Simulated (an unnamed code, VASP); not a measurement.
## One calculation of Sb8H, two programs

```xyz
9
Lattice="6.2335 0.0000 0.0000 0.0000 6.2335 0.0000 0.0000 0.0000 6.2335" Properties=species:S:1:pos:R:3 pbc="T T T"
Sb   -0.0075   -0.0075   -0.0075
Sb   -0.0075   -0.0075    3.1242
Sb   -0.0075    3.1242   -0.0075
Sb   -0.0075    3.1242    3.1242
Sb    3.1242   -0.0075   -0.0075
Sb    3.1242   -0.0075    3.1242
Sb    3.1242    3.1242   -0.0075
Sb    3.1242    3.1242    3.1242
H     1.5584    1.5584    1.5584
```

Alike in both runs: task relaxation of cell and atoms; functional PBE; k mesh 6 × 6 × 6; occupations gaussian, width 0.1 eV; no spin polarisation.

```csv
,VASP,unnamed code
version,VASP 6.6.1,unnamed code
potentials or method,"VASP PAW PBE potentials, release 64 (Sb, H)","scalar-relativistic, plane waves, PAW"
plane-wave cutoff (eV),600,420
valence electrons in the cell,41,121
```

```tsv
	VASP	unnamed code	unnamed code less VASP
gap on the k mesh at the Fermi level, each at its own relaxed structure (eV)	none	none	-
relaxed volume (Å³/atom)	26.72	26.75	+0.028
relaxed length of the cell vector where the two differ most in proportion (Å)	6.219	6.221	+0.0022
```

A gap of «none» marks a metal or a gap that the smearing closes. VASP's potentials hold 41 valence electrons a cell and the unnamed code's 121, so a difference there can come from the potentials and not from the codes.

Spin-orbit coupling is off throughout. Noted on VASP's run: too few bands were computed for a metal, which may touch its energy and stress.

Time and hardware:

|  | VASP | unnamed code |
| --- | --- | --- |
| wall time | not given | 32 s |
| run on | 1 core | 2 threads |
| processor | AMD EPYC 9R45 (Zen 5) | Intel Xeon Platinum 8581C (Emerald Rapids) |
| launch command | `mpirun -np 1 vasp_std > vasp.out` | `dft run input.yaml --threads 2 --pin off --max-ram 5120MiB --backend cpu --events-out ev --progress --plain --runs-dir out` |

Each run was timed once on a shared host, so it is rough. The unnamed code's time covers its whole relaxation, of 4 steps. The unnamed code was a development build.

Checking the settings:

There is a warning in the output of the VASP run above:

```
Your highest band is occupied at some k-points! Unless you are
performing a calculation for an insulator or semiconductor, without
unoccupied bands, you have included TOO FEW BANDS!! Please increase
the parameter NBANDS in file INCAR to ensure that the highest band
is unoccupied at all k-points. It is always recommended to include
a few unoccupied bands to accelerate the convergence of
molecular-dynamics runs (even for insulators or semiconductors),
since the presence of unoccupied bands improves wavefunction
prediction and helps to suppress 'band-crossings'.
```

With 25 bands the highest one wasn't always empty. A run without an empty band can't tell whether further states should be occupied, and if they should, its results are off.

So the calculation was run again with this line in the INCAR, and nothing else changed:

```
NBANDS = 35
```

The warning no longer appears.

|  | first run | second run |
| --- | --- | --- |
| relaxed volume per atom (Å³) | 26.72 | 26.73 |
| relaxed length of the first cell vector (Å) | 6.219 | 6.219 |

Here the values hardly move, which could only be known by checking.

Both runs used VASP 6.6.1, the later one in a build with local bug fixes.
